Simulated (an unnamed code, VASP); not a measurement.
# PtS2 in two plane-wave programs, part 2 of 2

Aim: how closely do two programs agree when they are given the same cell, functional and k mesh? The cell is taken from a series of runs on this material, whose earlier steps may have relaxed, scaled, displaced or heated it; both programs get it as it stands.

VASP 6.6.1 and the unnamed code.

So far: The starting structure; VASP: zone-centre phonons, PBE, pair 1.

### Step 3. The unnamed code: zone-centre phonons, PBE, pair 1

Level of this step: the unnamed code beside VASP: Kohn-Sham DFT, plane waves, PBE (unnamed code).

The unnamed code runs on its PAW soft_1 files.

The same cell, functional, mesh and smearing now go to the unnamed code, which takes its cutoff from its data sets.

input.yaml reads:

```yaml
crystal:
  lattice:
    - [3.485238871, 0.0, 0.0]
    - [-1.7426194355, 3.0183054005, 0.0]
    - [0.0, 0.0, 30.0]
  atoms:
    - { symbol: Pt, position: [0.3333333333, 0.6666666667, 0.3333333333] }
    - { symbol: S, position: [0.6666666667, 0.3333333333, 0.3796361141] }
    - { symbol: S, position: [0.6666666667, 0.3333333333, 0.2870305526] }
  periodic: [true, true, false]
kpoints:
  mp_grid: { grid: [15, 15, 1] }
hamiltonian:
  xc: pbe
  pseudopotentials: { kind: paw, paw: { folder: soft_1 } }
scf:
  occupations: { method: methfessel_paxton, width: 0.2 }
output:
  eigenvalues: true
phonons:
  method: dfpt
```

Launch:

```console
$ dft run input.yaml --threads 4 --pin off --max-ram 16384MiB --backend cpu --events-out ev --progress --plain --runs-dir out
```

Numbers of over 12 decimals in the logs are rounded to 6 here.

The log of the run:

```text
Engine: dft, aarch64-unknown-linux-gnu
Pseudopotentials: kind: paw
Pseudopotential: Pt, paw, valence charge 18, recommended cutoff 420 eV (normal), soft_1/Pt.paw
Pseudopotential: S, paw, valence charge 6, recommended cutoff 420 eV (normal), soft_1/S.paw
Functional definition: PBE
  parameter kappa = 0.804
  parameter beta = 0.066725
  exchange = pbe_x(kappa = kappa, mu = beta*pi^2/3)
  correlation = pbe_c(beta = beta)
Crystal: 3 atoms, lattice volume = 315.585 Å³
Basis set: ecut = 420 eV, 6167 PW (Γ), exchange–correlation on 48×48×432 points (8 copies of the dense FFT grid, shifted against one another)
Bands: 19, of which v1, the nominal top of the filled ones, is band 15 counted from 1 (14 counted from 0)
Symmetry: 12 space group operations
k-points: 64 of 225 (irreducible under 2 space group operations, time reversal used)
Non-local potential: Pt, projectors of the file, l = 0: 3, l = 1: 2, l = 2: 2, l = 3: 1
Non-local potential: S, projectors of the file, l = 0: 2, l = 1: 2, l = 2: 1
PAW form: soft (Blöchl's): semilocal exchange-correlation on the pseudo side does not see the compensation charge
PAW one-centre angular grid: Pt, 590 points (default); XC on 64 Gauss nodes
PAW one-centre angular grid: S, 110 points (default); XC on 64 Gauss nodes
Initial density: superposition of atomic densities (neutral atoms: chi_scale 0, normalization atom)
Initial wavefunctions: pseudopotential atomic-orbital guess
Functional: x = pbe(κ = 0.804, μ = 0.219515), c = pbe(β = 0.066725)
SCF iter   1: F=—  HF=-14329.162708 eV  |F-HF|=—  |Δ(HF+E_count)|=         —  Δρ=3.81e-2  dr2=6.16e0  ethr=3.10e-3  ⟨swp⟩=15.5  Hψ=11697  notcnv=0
preconditioner: auto → LDOS  [metal: Δε(μ)=0.028 eV  Ē_g=8.567 eV  σ=0.200 eV  W_gap=0.12  n_scr=16 (ndim 8)  ℏωp=9.8 eV  f_vac=0.778  D(μ)=3.02/eV (n_scr^D=12)  β→1.0]
SCF iter   2: F=—  HF=-14328.319503 eV  |F-HF|=—  |Δ(HF+E_count)|=   8.43e-1  S|Δr|=    0.00e0  Δρ=1.16e-2  dr2=7.92e-1  ethr=3.10e-3  ⟨swp⟩=3.1  Hψ=3281  notcnv=0
SCF iter   3: F=—  HF=-14328.214136 eV  |F-HF|=—  |Δ(HF+E_count)|=   1.05e-1  S|Δr|=    0.00e0  Δρ=7.61e-3  dr2=2.38e-1  ethr=2.64e-3  ⟨swp⟩=4.2  Hψ=3611  notcnv=0
SCF iter   4: F=—  HF=-14328.150120 eV  |F-HF|=—  |Δ(HF+E_count)|=   6.40e-2  S|Δr|=    0.00e0  Δρ=1.40e-3  dr2=1.61e-2  ethr=7.94e-4  ⟨swp⟩=3.2  Hψ=3121  notcnv=0
SCF iter   5: F=—  HF=-14328.147841 eV  |F-HF|=—  |Δ(HF+E_count)|=   2.28e-3  S|Δr|=    0.00e0  Δρ=3.34e-4  dr2=1.56e-4  ethr=5.37e-5  ⟨swp⟩=3.5  Hψ=2870  notcnv=0
SCF iter   6: F=—  HF=-14328.148008 eV  |F-HF|=—  |Δ(HF+E_count)|=   1.67e-4  S|Δr|=    0.00e0  Δρ=4.65e-5  dr2=6.34e-6  ethr=5.20e-7  ⟨swp⟩=3.7  Hψ=2947  notcnv=0
SCF iter   7: F=—  HF=-14328.148023 eV  |F-HF|=—  |Δ(HF+E_count)|=   1.54e-5  S|Δr|=    0.00e0  Δρ=1.19e-5  dr2=5.11e-7  ethr=2.11e-8  ⟨swp⟩=3.4  Hψ=2826  notcnv=0
SCF iter   8: F=—  HF=-14328.148131 eV  |F-HF|=—  |Δ(HF+E_count)|=   1.08e-4  S|Δr|=    0.00e0  Δρ=2.85e-6  dr2=3.17e-8  ethr=1.70e-9  ⟨swp⟩=3.4  Hψ=2711  notcnv=0
SCF iter   9: F=—  HF=-14328.148131 eV  |F-HF|=—  |Δ(HF+E_count)|=   7.02e-8  S|Δr|=    0.00e0  Δρ=5.05e-7  dr2=7.62e-10  ethr=1.06e-10  ⟨swp⟩=3.7  Hψ=2879  notcnv=0
SCF iter  10: F=—  HF=-14328.148131 eV  |F-HF|=—  |Δ(HF+E_count)|=   8.69e-9  S|Δr|=    0.00e0  Δρ=1.23e-7  dr2=4.91e-11  ethr=2.54e-12  ⟨swp⟩=3.8  Hψ=3203  notcnv=0
SCF iter  11: F=-14328.148131 eV  HF=-14328.148131 eV  |F-HF|=5.09e-11  |Δ(HF+E_count)|=  7.64e-10  S|Δr|=    0.00e0  Δρ=2.87e-8  dr2=3.93e-12  ethr=1.00e-12  ⟨swp⟩=17.6  Hψ=11173  notcnv=0
SCF 1 converged in 11 iterations: F = -14328.148131 eV  dr2 = 3.93e-12
  greatest PAW one-centre occupation: 1.000 electrons in one spin orbital (limit 2), on the Pt atom at site 0 (counted from 0), in its partial waves of l = 0
DFPT response loops at Γ: preconditioner auto → none (partly filled bands, converged f_vac=0.779); β = 0.50; Broyden in place of MSR1
SCF converged after 11 iterations
Stability not checked: this state was not tested for a lower state beside it, because cold or Methfessel-Paxton smearing, or corrected tetrahedra, fill the levels in a way that the test cannot read (fill_not_monotonic; see scf.lower_state_search)
Free energy (F): -14328.148131 eV
Harris-Foulkes:  -14328.148131 eV  (|F-HF|=5.09e-11)
Internal energy: -14328.145832 eV  (E = F + TS)
E sigma→0 (E₀):  -14328.147556 eV
Entropy (-TS):   -0.002299 eV (-0.766 meV/atom)
Fermi energy:    -5.193972 eV
Step filling:    the computed levels leave a gap of 0.0000 eV = 0.0 smearing widths at the electron count; against every level under it full and every level over it empty, smearing changes F+E_penalty+E_count by -2.390 meV and its σ→0 estimate by -1.815 meV
--- Per-component energies (eV) ---
  E_band       = -797.853803
  E_kinetic    = 803.134442
  E_local      = -51508.442739  (includes V_loc(G=0)·N_el)
  E_nonlocal   = 273.057434
  E_hartree    = 25201.985054
  E_xc         = -407.239967
  E_vxc        = -432.965175  (∫ρ·V_xc dr)
  E_paw        = -10700.660641  (= ΣΔE_a)
  E_vpaw       = -336.609283  (= ΣTr[D̂ρ^β])
  E_aug_tail   = 0.001113  (compensation charges beyond the density's cutoff)
  E_ewald      = 22010.019473
  E_smearing   = -0.002299  (= −TS)
  E_closure    = -0.000000  (closes the sum)
  Σ components = -14328.148131   (vs F -14328.148131, Δ=0.00e0)
--- Band table (eV; the first three rows and the last of 64) ---
  k-point 0: bands = [... 11 lower, -7.5489, -6.7837, -4.8910, -4.8910, -4.5027, -4.5027, -2.1691, -0.4506]
  k-point 1: bands = [... 11 lower, -7.6112, -6.7338, -5.0219, -4.8324, -4.6791, -4.5980, -1.9073, -0.3820]
  k-point 2: bands = [... 11 lower, -7.7990, -6.6605, -5.2702, -5.0550, -4.8599, -4.6746, -1.3060, -0.1849]
  k-point 63: bands = [... 11 lower, -8.8174, -7.7350, -7.3589, -5.9457, -4.8176, -3.8517, -0.4098, 1.4577]
--- Phonons (Γ-DFPT): 4 representative perturbations + reference, on 64 of 225 k-points (Σ response iterations 23) ---
  k mesh reduced under 2 symmetry operations, with k and −k counted as one. Each operation leaves every solved perturbation unchanged. A smaller set is not used because it would not reduce the number of displacements times k-points to solve
  ASR residual: 1.161e-4 → 0.000e0 eV/Å²; symmetrization residual: 1.753e-5 eV/Å²
  ASR residual per site (eV/Å²): 1.16e-4 1.21e-5 1.21e-5
  Γ frequencies (cm⁻¹): -75.12 -75.12 0.00 0.00 0.00 89.29 126.50 126.50 306.84
  non-analytic LO–TO correction: not included (Born effective charges unavailable; polar crystals: no LO–TO splitting at Γ)
```

It took 72 s on 4 threads of Arm Neoverse V1, shared host; peak memory 1.5 GiB.

In the SCF lines HF is the Harris–Foulkes energy and dr2 the Hartree energy of the density residual, in eV; the loop may stop once dr2 is under the threshold and the program's other checks hold. Hψ counts applications of the Hamiltonian.

### Step 4. Side by side

Known differences besides the potentials themselves: the unnamed code cuts the interaction across the vacuum, VASP repeats the sheet with a dipole correction (LDIPOL); the data sets hold 30 valence electrons in the unnamed code (on its PAW soft_1 files) and 22 in VASP; the cutoff is 420 eV in the unnamed code and 500 eV in VASP. Total energies have different zeros and are not compared.

Compared:

| quantity | unnamed code | VASP | difference |
| --- | --- | --- | --- |
| frequency 3 of the sorted lists (cm⁻¹) | 0.0 | -42.6 | +42.6 |

That frequency is where the two lists differ most. Here are all the zone-centre modes by rising frequency (cm⁻¹; imaginary ones negative). Three are rigid translations and should lie at zero:

| program | modes |
| --- | --- |
| unnamed code | -75.1, -75.1, 0.0, 0.0, 0.0, 89.3, 126.5, 126.5, 306.8 |
| VASP | -79.9, -79.9, -42.6, 0.1, 0.1, 127.2, 127.2, 133.2, 305.7 |

Not compared: the zone-centre modes one by one (VASP has an acoustic mode far from zero). Where the cell holds vacuum, a pressure given here is an average over it and none of the material.

### Step 5. VASP: zone-centre phonons, PBE, pair 2

Second derivatives magnify differences that forces hide, and they need a tight electronic threshold.

INCAR reads:

```
SYSTEM = PtS2
PREC = Accurate
ENCUT = 500
EDIFF = 1E-08
NELM = 120
ISMEAR = 1
SIGMA = 0.2
LREAL = .FALSE.
ALGO = Normal
GGA = PE
NBANDS = 17
LASPH = .TRUE.
LORBIT = 11
LWAVE = .FALSE.
LCHARG = .FALSE.
ISIF = 2
LDIPOL = .TRUE.
IDIPOL = 3
DIPOL = 0.5 0.5 0.333
LVHAR = .TRUE.
IBRION = 8
GGA_COMPAT = .FALSE.
NELMDL = -8
KPAR = 2
```

POSCAR reads:

```
PtS2
1.0
    3.5200912597      0.0000000000      0.0000000000
   -1.7600456299      3.0183054005      0.0000000000
    0.0000000000      0.0000000000     30.0000000000
Pt S
1 2
Direct
    0.3174968348      0.6349936696      0.3333333333
    0.6745849159      0.3491698319      0.3793099403
    0.6745849159      0.3491698319      0.2873567264
```

KPOINTS reads:

```
Automatic mesh
0
Gamma
15 15 1
0 0 0
```

PAW data sets: Pt and S (PBE family, release 64).

Launch:

```console
$ mpirun -np 2 vasp_std
```

The log of the run:

```text
[... set-up lines as in an earlier step ...]
 entering main loop
       N       E                     dE             d eps       ncg     rms          rms(c)
DAV:   1     0.173740050456E+03    0.17374E+03   -0.69026E+03  2176   0.888E+02
DAV:   2     0.502953490211E+01   -0.16871E+03   -0.16156E+03  3711   0.163E+02
DAV:   3    -0.143522278679E+02   -0.19382E+02   -0.19163E+02  2677   0.700E+01
DAV:   4    -0.147399344432E+02   -0.38771E+00   -0.38601E+00  3030   0.118E+01
[...]
DAV:  28    -0.136687364826E+02   -0.36956E-07    0.72070E-11  2405   0.484E-05    0.264E-05
DAV:  29    -0.136687365239E+02   -0.41295E-07   -0.70777E-11  2224   0.409E-05    0.250E-05
DAV:  30    -0.136687365323E+02   -0.83501E-08    0.19960E-10  2306   0.221E-05
   1 F= -.13668737E+02 E0= -.13668219E+02  d E =-.155150E-02
 Linear response reoptimize wavefunctions to high precision
DAV:   1    -0.136687365393E+02   -0.70061E-08    0.19880E-10  2015   0.174E-05
DAV:   2    -0.136687365393E+02   -0.28194E-10    0.23110E-10  2235   0.373E-06
 Linear response DOF=           6
 Linear response progress:
[...]
RMM:  12    -0.962710911075E-01   -0.23451E-07    0.16657E-07  4084   0.135E-04    0.291E-05
RMM:  13    -0.962711077991E-01   -0.16692E-07   -0.65538E-09  4086   0.194E-04    0.150E-05
RMM:  14    -0.962711073779E-01    0.42122E-09    0.99979E-08  4210   0.107E-04    0.846E-06
 first order change of Fermi-energy  -0.51606E+00
 force on displaced ion       2 direction 2 :   0.000  -1.034   1.274
 Linear response progress:
  Degree of freedom:   6/  6
       N       E                     dE             d eps       ncg     rms          rms(c)
RMM:   1    -0.145721488729E+00   -0.14572E+00    0.50769E-02  5801   0.209E+00
RMM:   2    -0.139732641531E+00    0.59888E-02   -0.57908E-03  3797   0.519E-01    0.455E-01
RMM:   3    -0.155411356676E+00   -0.15679E-01   -0.36413E-02  4207   0.673E-01    0.829E-01
RMM:   4    -0.133822281221E+00    0.21589E-01   -0.11392E-02  3959   0.427E-01    0.157E-01
[...]
RMM:  19    -0.134166072910E+00    0.39310E-06    0.78204E-08  4137   0.868E-05    0.417E-06
RMM:  20    -0.134165950240E+00    0.12267E-06    0.29828E-08  4103   0.726E-05    0.207E-06
RMM:  21    -0.134165947765E+00    0.24755E-08    0.56386E-08  3928   0.515E-05    0.121E-06
 first order change of Fermi-energy  -0.84566E+00
 force on displaced ion       2 direction 3 :  -0.000   1.197  -6.692
 Linear response finished
```

OUTCAR, selected parts (step 5):

```text
  Total        0.1085794     -0.2360568     -0.1506195      0.0000000      0.0000000      0.0000000
  in kB        0.5457826     -1.1865576     -0.7571004      0.0000000      0.0000000      0.0000000
  external PRESSURE =      -0.4659585 kB  Pullay stress =       0.0000000 kB

 POSITION                                       TOTAL-FORCE (eV/Angst)
 -----------------------------------------------------------------------------------
     -0.00000      1.91660     10.00000         0.000000     -0.014280      0.000000
      1.76005      1.05390     11.37930        -0.000000      0.007140     -0.044606
      1.76005      1.05390      8.62070        -0.000000      0.007140      0.044606
 -----------------------------------------------------------------------------------
    total drift:                               -0.000000      0.000319      0.000012

[... 2 further parts left out ...]
```

### Step 6. The unnamed code: zone-centre phonons, PBE, pair 2

The same cell, functional, mesh and smearing now go to the unnamed code, which takes its cutoff from its data sets.

The cell is taken from a series of runs on this material, whose earlier steps may have relaxed, scaled, displaced or heated it; both programs get it as it stands.

input.yaml, the sections that differ from step 3:

```yaml
crystal:
  lattice:
    - [3.5200912597, 0.0, 0.0]
    - [-1.7600456299, 3.0183054005, 0.0]
    - [0.0, 0.0, 30.0]
  atoms:
    - { symbol: Pt, position: [0.3174968348, 0.6349936696, 0.3333333333] }
    - { symbol: S, position: [0.6745849159, 0.3491698319, 0.3793099403] }
    - { symbol: S, position: [0.6745849159, 0.3491698319, 0.2873567264] }
  periodic: [true, true, false]
# kpoints, hamiltonian, scf, output, phonons: as in step 3
```

Launch:

```console
$ dft run input.yaml --threads 4 --pin off --max-ram 16384MiB --backend cpu --events-out ev --progress --plain --runs-dir out
```

The log of the run:

```text
zone centre: on kpoints.mp_grid the ground state, and the responses unless they are solved on pairs of k-points, stand on 64 of the mesh's 225 k-points, reduced under 2 symmetry operations, with k and −k counted as one. Each operation leaves every solved displacement unchanged or reverses it
[...]
Crystal: 3 atoms, lattice volume = 318.741 Å³
[...]
k-point 2: bands = [... 11 lower, -7.6678, -6.5507, -5.6029, -5.1119, -4.8836, -4.1484, -1.1999, -0.1629]
  k-point 63: bands = [... 11 lower, -8.8550, -7.6476, -7.5343, -5.8807, -5.0462, -3.5560, -0.3252, 1.4674]
[...]
ASR residual: 2.433e-5 → 0.000e0 eV/Å²; symmetrization residual: 5.708e-6 eV/Å²
  ASR residual per site (eV/Å²): 2.43e-5 2.15e-5 2.15e-5
  Γ frequencies (cm⁻¹): -95.35 0.00 0.00 0.00 119.72 141.21 163.93 165.98 307.46
[...]
[key lines of the parts left out:]
SCF converged after 12 iterations
Free energy (F): -14328.156953 eV
Fermi energy:    -5.248920 eV
```

The job ended after 98 s (4 threads of Arm Neoverse V1, shared host; peak memory 1.5 GiB).

### Step 7. Side by side

What differs besides the data sets and the points named for the pairs above, as far as they apply: the data sets hold 30 valence electrons in the unnamed code (on its PAW soft_1 files) and 22 in VASP. Total energies have different zeros and are not compared.

Compared:

| quantity | unnamed code | VASP | difference |
| --- | --- | --- | --- |
| frequency 4 of the sorted lists (cm⁻¹) | 0.0 | 33.3 | -33.3 |

That frequency is where the two lists differ most. Here are all the zone-centre modes by rising frequency (cm⁻¹; imaginary ones negative). Three are rigid translations and should lie at zero:

| program | modes |
| --- | --- |
| unnamed code | -95.3, 0.0, 0.0, 0.0, 119.7, 141.2, 163.9, 166.0, 307.5 |
| VASP | -84.6, -0.1, 0.0, 33.3, 119.0, 140.8, 167.5, 181.3, 306.2 |

Not compared: the zone-centre modes one by one (VASP has an acoustic mode far from zero). Where the cell holds vacuum, a pressure given here is an average over it and none of the material.

### Step 8. Summary of results

| Quantity | Value |
| --- | --- |
| difference in frequency 3 of the sorted lists (zone-centre phonons, PBE, pair 1) | 43 cm⁻¹ |
| difference in frequency 4 of the sorted lists (zone-centre phonons, PBE, pair 2) | -33 cm⁻¹ |

In words: The difference in frequency 3 of the sorted lists is 43 cm⁻¹ (zone-centre phonons, PBE, pair 1). The data sets hold unlike numbers of valence electrons (30 in the unnamed code and 22 in VASP), so part of the differences may come from the potentials. What causes the difference of the zone-centre phonons, PBE, pair 1 pair stays open here. What causes the difference of the zone-centre phonons, PBE, pair 2 pair stays open here. Such differences can come from data sets, numerical settings and the points named under the comparisons, not from the functional's error against experiment.

### A fault in the set-up: the dipole correction in a response run

The input of VASP's phonon run in step 5 combines linear response (IBRION = 8) with the dipole correction (LDIPOL). VASP doesn't warn of that, but in this version the combination can spoil the modes that move atoms along the normal. The modes show it: a free slab can be moved in any direction at no cost, so three of them must be zero, yet only two lie within 10 cm⁻¹ of zero.

The rerun leaves the dipole correction out. Changes to INCAR:

```diff
-LDIPOL = .TRUE.
-IDIPOL = 3
-DIPOL = 0.5 0.5 0.333
-LVHAR = .TRUE.
-KPAR = 2
+KPAR = 16
```

KPAR shares the k points among the ranks. Before and after:

| run | LDIPOL |
| --- | --- |
| first run | on |
| rerun | off |
| finite displacements | on |

The modes in cm⁻¹, with imaginary ones negative and each column sorted, so that a row need not be the same vibration throughout:

| no. | first run | rerun | finite displacements | unnamed code, unchanged |
| --- | --- | --- | --- | --- |
| 1 | -84.6 | -92.6 | -95.7 | -95.3 |
| 2 | -0.1 | 0.0 | -0.2 | 0.0 |
| 3 | 0.0 | 0.0 | -0.2 | 0.0 |
| 4 | 33.3 | 0.0 | 0.3 | 0.0 |
| 5 | 119.0 | 119.0 | 118.8 | 119.7 |
| 6 | 140.8 | 140.8 | 140.9 | 141.2 |
| 7 | 167.5 | 164.8 | 164.1 | 163.9 |
| 8 | 181.3 | 167.5 | 165.9 | 166.0 |
| 9 | 306.2 | 305.9 | 305.9 | 307.5 |

Finite displacements (IBRION = 6) are an independent check, and do work with the dipole correction. Row by row, the rerun and that check differ by at most 3.1 cm⁻¹. The first run was on 2 MPI ranks of Intel Xeon Platinum 8488C (Sapphire Rapids), shared host. The new runs used another build of VASP 6.6.1, on 16 MPI ranks of AMD EPYC (Zen 3) in a virtual machine, shared host.

Other runs of this study shared this setting, and were rerun too (modes are numbered from the lowest):

| run | quantity | first | rerun |
| --- | --- | --- | --- |
| PBE phonon run, first cell vector 3.485 Å | mode 3 (cm⁻¹) | -42.6 | 0.0 |
|  | mode 6 (cm⁻¹) | 127.2 | 88.7 |

Row by row, the first run and the rerun differ most at no. 1 (-84.6 against -92.6 cm⁻¹), no. 4 (33.3 against 0.0 cm⁻¹) and no. 8 (181.3 against 167.5 cm⁻¹). Row by row, the rerun and the unnamed code differ by at most 2.8 cm⁻¹. The new values replace the first ones. The other numbers above are still those of the first settings.

[Lines on the potential files, build, host, timing and source positions are cut from VASP's logs without a mark.]

[Logs are printed without paths, hosts, clocks, repeated set-up lines and the standing remarks that a program may print on its own settings, such as how far it seeks lower states.]

[Hosts, paths, dates, database ids (printed as entryN), source tags and the programs' standing remarks are cut or masked in the printed files.]

[VASP runs that did not converge can be left out without a line of their own.]
